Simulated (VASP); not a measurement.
# Sb3I2 (Pm-3m) in VASP: further runs

The runs below take Sb3I2 through relaxation of cell and atoms, with PBE.

All numbers are computed with VASP 6.6.1; they aren't measurements. Logs are shortened: lines on timing, memory, paths and dates and some standing lists are left out, and cuts for length are marked.

## 1. Starting point

Symmetry: Pm-3m, No. 221, cubic system. Conventional cell: a = 5.873 Å, b = 5.873 Å, c = 5.873 Å, α = 90.00°, β = 90.00°, γ = 90.00°. Around Sb (site symmetry 4/mmm) lie 2 I at 2.94 Å. I (site symmetry m-3m) is surrounded by 6 Sb at 2.94 Å. I (site symmetry m-3m) has 12 Sb at 4.15 Å as nearest neighbours.

The cell was built by a generator and needn't be a form met in nature.

## 2. Relaxation of cell and atoms, PBE

INCAR reads:

```
  PREC = Accurate
  ENCUT = 600
  EDIFF = 1E-6
  ISMEAR = -1
  SIGMA = 0.05
  LREAL = F
  LASPH = T
  NELM = 100
  ALGO = Fast
  ISIF = 3
  LWAVE = F
  LCHARG = F
  GGA = PE
  IBRION = 2
  NSW = 40
  EDIFFG = -0.01
  PSTRESS = 0
```

KPOINTS reads:

```
Automatic mesh
0
Gamma
  4 4 4
```

POSCAR reads:

```
Sb3I2
1.0
    5.8734900000      0.0000000000      0.0000000000
    0.0000000000      5.8734900000      0.0000000000
    0.0000000000      0.0000000000      5.8734900000
Sb I
3 2
Direct
    0.5000000000      0.0000000000      0.0000000000
    0.0000000000      0.5000000000      0.0000000000
    0.0000000000      0.0000000000      0.5000000000
    0.0000000000      0.0000000000      0.0000000000
    0.5000000000      0.5000000000      0.5000000000
```

Potentials or basis: VASP PAW PBE potentials, release 64 (Sb, I).

The run is started by

```console
> cat potpaw_PBE.64/Sb/POTCAR potpaw_PBE.64/I/POTCAR > POTCAR
> mpirun -np 1 vasp_std > vasp.out
```

OUTCAR:

```text
PREC = Accurate
   ENCUT = 600
   EDIFF = 1E-6
   ISMEAR = -1
   LREAL = F
   LASPH = T
   NELM = 100
   ISIF = 3
   GGA = PE
   IBRION = 2
   NSW = 40
   EDIFFG = -0.01
   PSTRESS = 0

 ion  position               nearest neighbor table
   1  0.500  0.000  0.000-   4 2.94   4 2.94
   2  0.000  0.500  0.000-   4 2.94   4 2.94
   3  0.000  0.000  0.500-   4 2.94   4 2.94
   4  0.000  0.000  0.000-   1 2.94   2 2.94   3 2.94   3 2.94   2 2.94   1 2.94
   5  0.500  0.500  0.500-

  LATTYP: Found a simple cubic cell.
 ALAT       =     5.8734900000

  Lattice vectors:

 A1 = (   5.8734900000,   0.0000000000,   0.0000000000)
 A2 = (   0.0000000000,   5.8734900000,   0.0000000000)
 A3 = (   0.0000000000,   0.0000000000,   5.8734900000)

Analysis of symmetry for initial positions (statically):
=====================================================================
 Subroutine PRICEL returns:
 Original cell was already a primitive cell.

 Routine SETGRP: Setting up the symmetry group for a
 simple cubic supercell.

 Subroutine GETGRP returns: Found 48 space group operations
 (whereof 48 operations were pure point group operations)
 out of a pool of 48 trial point group operations.

The static configuration has the point symmetry O_h .

Analysis of symmetry for dynamics (positions and initial velocities):
=====================================================================
 Subroutine PRICEL returns:
 Original cell was already a primitive cell.

 Routine SETGRP: Setting up the symmetry group for a
 simple cubic supercell.

 Subroutine GETGRP returns: Found 48 space group operations
 (whereof 48 operations were pure point group operations)
 out of a pool of 48 trial point group operations.

The dynamic configuration has the point symmetry O_h .

 Subroutine INISYM returns: Found 48 space group operations
 (whereof 48 operations are pure point group operations),
 and found     1 'primitive' translations

----------------------------------------------------------------------------------------

                                     Primitive cell

  volume of cell :     202.6230

  direct lattice vectors                    reciprocal lattice vectors
     5.873490000  0.000000000  0.000000000     0.170256526  0.000000000  0.000000000
     0.000000000  5.873490000  0.000000000     0.000000000  0.170256526  0.000000000
     0.000000000  0.000000000  5.873490000     0.000000000  0.000000000  0.170256526

  length of vectors
     5.873490000  5.873490000  5.873490000     0.170256526  0.170256526  0.170256526

  position of ions in fractional coordinates (direct lattice)
     0.500000000  0.000000000  0.000000000
     0.000000000  0.500000000  0.000000000
     0.000000000  0.000000000  0.500000000
     0.000000000  0.000000000  0.000000000
     0.500000000  0.500000000  0.500000000

  ion indices of the primitive-cell ions
   primitive index   ion index
                 1           1
                 2           2
                 3           3
                 4           4
                 5           5

----------------------------------------------------------------------------------------

 KPOINTS: Automatic mesh

Automatic generation of k-mesh.
 Grid dimensions read from file:
 generate k-points for:    4    4    4

 Generating k-lattice:
[... 51 lines left out ...]
   IBRION =      2    ionic relax: 0-MD 1-quasi-New 2-CG
   NFREE  =      1    steps in history (QN), initial steepest desc. (CG)
   ISIF   =      3    stress and relaxation
   ISYM   =      2    0-nonsym 1-usesym 2-fastsym
   POTIM  = 0.5000    time-step for ionic-motion
   TEBEG  =    0.0;   TEEND  =   0.0 temperature during run
   PSTRESS=    0.0 pullay stress
   NELECT =      29.0000    total number of electrons
   NUPDOWN=      -1.0000    fix difference up-down
   EMIN   =  10.00;   EMAX   =-10.00  energy-range for DOS
   EFERMI =   0.00;   METHOD = LEGACY
   ISMEAR =    -1;   SIGMA  =   0.05  broadening in eV -4-tet -1-fermi 0-gaus
   EFERMI_NEDOS =   21; number of points for ismear=-14 and -15
   IALGO  =     68    algorithm
   IMIX   =      4    mixing-type and parameters
     AMIX     =   0.40;   BMIX     =  1.00
     AMIX_MAG =   1.60;   BMIX_MAG =  1.00
  volume/ion in A,a.u.               =      40.52       273.47
  Fermi-wavevector in a.u.,A,eV,Ry     =   0.856337  1.618242  9.977325  0.733313
  Thomas-Fermi vector in A             =   1.973223
   LORBIT       =      0    0 simple, 1 ext, 2 COOP (PROOUT), +10 PAW based schemes
   GGA     = PE    functional components
   LHFCALC =     F    Hartree Fock is set to
   AEXX    =    0.0000 exact exchange contribution
   IVDW    =     0    specifies the selected vdW correction
   LEPSILON=     F    determine dielectric tensor
   LRPA    =     F    only Hartree local field effects (RPA)
 conjugate gradient relaxation of ions
 non-spin polarized calculation
 RMM-DIIS sequential band-by-band and
  energy-cutoff  :      600.00
  volume of cell :      202.62
 maximum number of plane-waves:      6816
 NGX is ok and might be reduce to    48
   NGX = 23   NGY = 23   NGZ = 23

--------------------------------------- Ionic step        1  -------------------------------------------

 number of electron      28.9999996 magnetization

 Free energy of the ion-electron system (eV)
  ---------------------------------------------------
  entropy T*S    EENTRO =        -0.06875941
  ext. energy  EPLUGINS =         0.00000000
  ---------------------------------------------------
  free energy    TOTEN  =       -10.52654578 eV

  energy without entropy =      -10.45778637  energy(sigma->0) =      -10.49216608

------------------------ aborting loop because EDIFF is reached ----------------------------------------

  FORCE on cell =-STRESS in cart. coord.  units (eV):
  Direction    XX          YY          ZZ          XY          YZ          ZX
  --------------------------------------------------------------------------------------
  -------------------------------------------------------------------------------------
  Total        0.5486318      0.5486318      0.5486318     -0.0000000     -0.0000000      0.0000000
  in kB        4.3381326      4.3381326      4.3381326     -0.0000000     -0.0000000      0.0000000
  external PRESSURE =       4.3381326 kB  Pullay stress =       0.0000000 kB

 VOLUME and BASIS-vectors are now :
 -----------------------------------------------------------------------------
  energy-cutoff  :      600.00
  volume of cell :      202.62
      direct lattice vectors                 reciprocal lattice vectors
     5.873490000  0.000000000  0.000000000     0.170256526  0.000000000  0.000000000
     0.000000000  5.873490000  0.000000000     0.000000000  0.170256526  0.000000000
     0.000000000  0.000000000  5.873490000     0.000000000  0.000000000  0.170256526

 POSITION                                       TOTAL-FORCE (eV/Angst)
 -----------------------------------------------------------------------------------
      2.93675      0.00000      0.00000         0.000000      0.000000      0.000000
      0.00000      2.93675      0.00000         0.000000      0.000000      0.000000
      0.00000      0.00000      2.93675         0.000000      0.000000      0.000000
      0.00000      0.00000      0.00000         0.000000      0.000000      0.000000
      2.93675      2.93675      2.93675         0.000000      0.000000      0.000000
 -----------------------------------------------------------------------------------
    total drift:                               -0.000000     -0.000000      0.000000

  FREE ENERGIE OF THE ION-ELECTRON SYSTEM (eV)
  ---------------------------------------------------
  free  energy   TOTEN  =       -10.5265457835 eV

  energy  without entropy=      -10.4577863713  energy(sigma->0) =      -10.49216608

--------------------------------------- Ionic step        2  -------------------------------------------

 number of electron      28.9999995 magnetization

 Free energy of the ion-electron system (eV)
  ---------------------------------------------------
  entropy T*S    EENTRO =        -0.06926768
  ext. energy  EPLUGINS =         0.00000000
  ---------------------------------------------------
  free energy    TOTEN  =       -10.53124684 eV

  energy without entropy =      -10.46197915  energy(sigma->0) =      -10.49661300

 E-fermi :   3.6300     XC(G=0):  -8.2521

 val. band max:        3.6037445956   @ k =   0.5000   0.2500   0.2500
 cond. band min:       3.6615024843   @ k =   0.5000   0.0000   0.0000
 fundamental gap:      0.0577578887
 Fermi energy:         3.6299578780

 k-point     1 :       0.0000    0.0000    0.0000
  band No.  band energies     occupation
      1     -11.2186      2.00000
      2      -8.0758      2.00000
      3      -4.6089      2.00000
      4      -4.6089      2.00000
      5      -4.2336      2.00000
      6      -2.3457      2.00000
[... 187 lines left out ...]
      5      -5.6252      2.00000
      6       0.6835      2.00000
[... 10 lines left out ...]
     17       3.7167      0.30018
     18       5.0494      0.00000

------------------------ aborting loop because EDIFF is reached ----------------------------------------

  FORCE on cell =-STRESS in cart. coord.  units (eV):
  Direction    XX          YY          ZZ          XY          YZ          ZX
  --------------------------------------------------------------------------------------
  -------------------------------------------------------------------------------------
  Total        0.0492836      0.0492836      0.0492836      0.0000000      0.0000000     -0.0000000
  in kB        0.3835710      0.3835710      0.3835710      0.0000000      0.0000000     -0.0000000
  external PRESSURE =       0.3835710 kB  Pullay stress =       0.0000000 kB

 VOLUME and BASIS-vectors are now :
 -----------------------------------------------------------------------------
  energy-cutoff  :      600.00
  volume of cell :      205.86
      direct lattice vectors                 reciprocal lattice vectors
     5.904581263 -0.000000000  0.000000000     0.169360020  0.000000000 -0.000000000
    -0.000000000  5.904581263  0.000000000     0.000000000  0.169360020  0.000000000
     0.000000000 -0.000000000  5.904581263    -0.000000000 -0.000000000  0.169360020

 POSITION                                       TOTAL-FORCE (eV/Angst)
 -----------------------------------------------------------------------------------
      2.95229     -0.00000      0.00000        -0.000000     -0.000000      0.000000
     -0.00000      2.95229      0.00000         0.000000     -0.000000      0.000000
      0.00000     -0.00000      2.95229        -0.000000      0.000000      0.000000
      0.00000      0.00000      0.00000        -0.000000     -0.000000      0.000000
      2.95229      2.95229      2.95229         0.000000      0.000000      0.000000
 -----------------------------------------------------------------------------------
    total drift:                               -0.000000     -0.000000      0.000000

  FREE ENERGIE OF THE ION-ELECTRON SYSTEM (eV)
  ---------------------------------------------------
  free  energy   TOTEN  =       -10.5312468378 eV

  energy  without entropy=      -10.4619791537  energy(sigma->0) =      -10.49661300

 reached required accuracy - stopping structural energy minimisation
```

Run time: 56 s. Hardware: 1 thread of Intel Xeon Platinum 8488C (Sapphire Rapids), shared host; peak memory 0.34 GiB.

What came out:

```
Free energy                            : -10.5312 eV
Relaxed volume                         : 41.17 Å³/atom
Relaxed cell                           : a = 5.905 Å, b = 5.905 Å, c = 5.905 Å, α = 90.00°, β = 90.00°, γ = 90.00°
Space group after relaxing (to 0.05 Å) : Pm-3m (No. 221)
Energy gained by relaxing              : 0.9 meV/atom
Ionic steps                            : 2
Pressure after relaxing                : 0.0 GPa
Band gap on the k mesh                 : none (metal or under the smearing width)
```

The path:
| step | energy change (eV) | largest force (eV/Å) | pressure (GPa) | volume (Å³) |
| --- | --- | --- | --- | --- |
| 1 | 0.0000 | 0.0000 | 0.43 | 202.62 |
| 2 | -0.0047 | 0.0000 | 0.04 | 205.86 |

Final structure:
```cif
data_structure
_symmetry_space_group_name_H-M 'P 1'
_symmetry_Int_Tables_number 1
_cell_length_a 5.9046
_cell_length_b 5.9046
_cell_length_c 5.9046
_cell_angle_alpha 90.000
_cell_angle_beta 90.000
_cell_angle_gamma 90.000
_cell_volume 205.86
loop_
_atom_site_label
_atom_site_type_symbol
_atom_site_fract_x
_atom_site_fract_y
_atom_site_fract_z
_atom_site_occupancy
Sb1 Sb 0.50000 0.00000 0.00000 1
Sb2 Sb 0.00000 0.50000 0.00000 1
Sb3 Sb 0.00000 0.00000 0.50000 1
I1 I 0.00000 0.00000 0.00000 1
I2 I 0.50000 0.50000 0.50000 1
```

Levels at points of the mesh, in eV from the Fermi level:
```csv
k point,band 10,band 11,band 12,band 13,band 14,band 15,band 16,band 17,band 18
"(0.00, 0.00, 0.00)",-1.94,-1.94,0.15,0.15,0.15,0.83,0.83,0.83,3.80
"(0.50, 0.00, 0.00)",-2.00,-1.59,-0.29,-0.18,-0.16,0.03,0.03,0.03,0.03
"(0.50, 0.50, 0.00)",-2.09,-1.89,-1.63,-0.66,-0.66,-0.39,-0.11,0.72,0.72
"(0.50, 0.50, 0.50)",-2.43,-2.43,-0.37,-0.37,-0.08,-0.08,-0.08,0.09,1.42
```

Caveat: an odd number of electrons without spin polarisation forces a metal; a magnetic or distorted state may lie lower.

## 3. Relaxation of cell and atoms, PBE, target pressure 2 GPa, at which the enthalpy is minimised

INCAR, as its differences from that of step 2:

```diff
@@ -16,2 +16,2 @@
   EDIFFG = -0.01
-  PSTRESS = 0
+  PSTRESS = 20
```

KPOINTS is that of step 2.

POSCAR is that of step 2.

Potentials or basis: VASP PAW PBE potentials, release 64 (Sb, I).

The run is started by

```console
> cat potpaw_PBE.64/Sb/POTCAR potpaw_PBE.64/I/POTCAR > POTCAR
> mpirun -np 1 vasp_std > vasp.out
```

Run time: 72 s. Hardware: 1 thread of Intel Xeon Platinum 8488C (Sapphire Rapids), shared host; peak memory 0.35 GiB.

It converged, with:

- Free energy: -10.4487 eV
- Relaxed volume: 38.41 Å³/atom
- Relaxed cell: a = 5.770 Å, b = 5.770 Å, c = 5.770 Å, α = 90.00°, β = 90.00°, γ = 90.00°
- Space group after relaxing (to 0.05 Å): Pm-3m (No. 221)
- Energy change on relaxing (the enthalpy is what falls): +15.6 meV/atom
- Ionic steps: 3
- Pressure after relaxing: 2.0 GPa
- Band gap on the k mesh: none (metal or under the smearing width)

The path:
```
step  energy change (eV)  largest force (eV/Å)  pressure (GPa)  volume (Å³)
   1              0.0000                0.0000            0.43       202.62
   2              0.0888                0.0000            2.15       191.23
   3              0.0779                0.0000            2.00       192.07
```

Final structure:
```yaml
crystal:
  lattice:
    - [5.76974, 0.00000, 0.00000]
    - [0.00000, 5.76974, 0.00000]
    - [0.00000, 0.00000, 5.76974]
  atoms:
    - { symbol: Sb, position: [0.50000, 0.00000, 0.00000] }
    - { symbol: Sb, position: [0.00000, 0.50000, 0.00000] }
    - { symbol: Sb, position: [0.00000, 0.00000, 0.50000] }
    - { symbol: I, position: [0.00000, 0.00000, 0.00000] }
    - { symbol: I, position: [0.50000, 0.50000, 0.50000] }
```

Levels at points of the mesh, in eV from the Fermi level:
| k point | band 11 | band 12 | band 13 | band 14 | band 15 | band 16 | band 17 | band 18 |
| --- | --- | --- | --- | --- | --- | --- | --- | --- |
| (0.00, 0.00, 0.00) | -2.13 | 0.15 | 0.15 | 0.15 | 0.94 | 0.94 | 0.94 | 3.64 |
| (0.50, 0.00, 0.00) | -1.72 | -0.38 | -0.17 | -0.15 | 0.01 | 0.01 | 0.02 | 0.02 |
| (0.50, 0.50, 0.00) | -2.10 | -1.79 | -0.79 | -0.79 | -0.45 | -0.02 | 0.82 | 0.82 |
| (0.50, 0.50, 0.50) | -2.33 | -0.42 | -0.42 | -0.07 | -0.07 | -0.07 | 0.26 | 1.58 |

Caveat: the cell is relaxed towards a set pressure, so the enthalpy falls and the energy may rise; an odd number of electrons without spin polarisation forces a metal; a magnetic or distorted state may lie lower. The run has no spin-orbit coupling, so splittings on I, Sb are missing.

The «fundamental gap» in VASP's log is the distance between the sampled levels on either side of the Fermi energy, which even a metal has on a finite mesh.

A second look at the settings:

There is a warning in the output of the VASP runs behind these results:

```
Your highest band is occupied at some k-points! Unless you are
performing a calculation for an insulator or semiconductor, without
unoccupied bands, you have included TOO FEW BANDS!! Please increase
the parameter NBANDS in file INCAR to ensure that the highest band
is unoccupied at all k-points. It is always recommended to include
a few unoccupied bands to accelerate the convergence of
molecular-dynamics runs (even for insulators or semiconductors),
since the presence of unoccupied bands improves wavefunction
prediction and helps to suppress 'band-crossings'.
```

With so few bands the highest one wasn't always empty. A run without an empty band can't tell whether further states should be occupied, and if they should, its results are off.

Each run in the table below was done again with the change shown and all else as before. The warning no longer appears.

| run | change | quantity | first run | second run |
| --- | --- | --- | --- | --- |
| Sb3I2, PBE, 4×4×4 mesh, PSTRESS 20 | NBANDS default → 26 | energy per atom, σ → 0 (eV) | -2.0832 | -2.0833 |
| Sb3I2, PBE, 4×4×4 mesh, PSTRESS 0 | NBANDS default → 26 | relaxed volume per atom (Å³) | 41.17 | 41.18 |

The values in the table hardly move, which could only be known by checking.

All runs used VASP 6.6.1, the later ones in a build with local bug fixes. The second runs took 73 s to 114 s each on one core of an Intel Xeon, on a shared host.
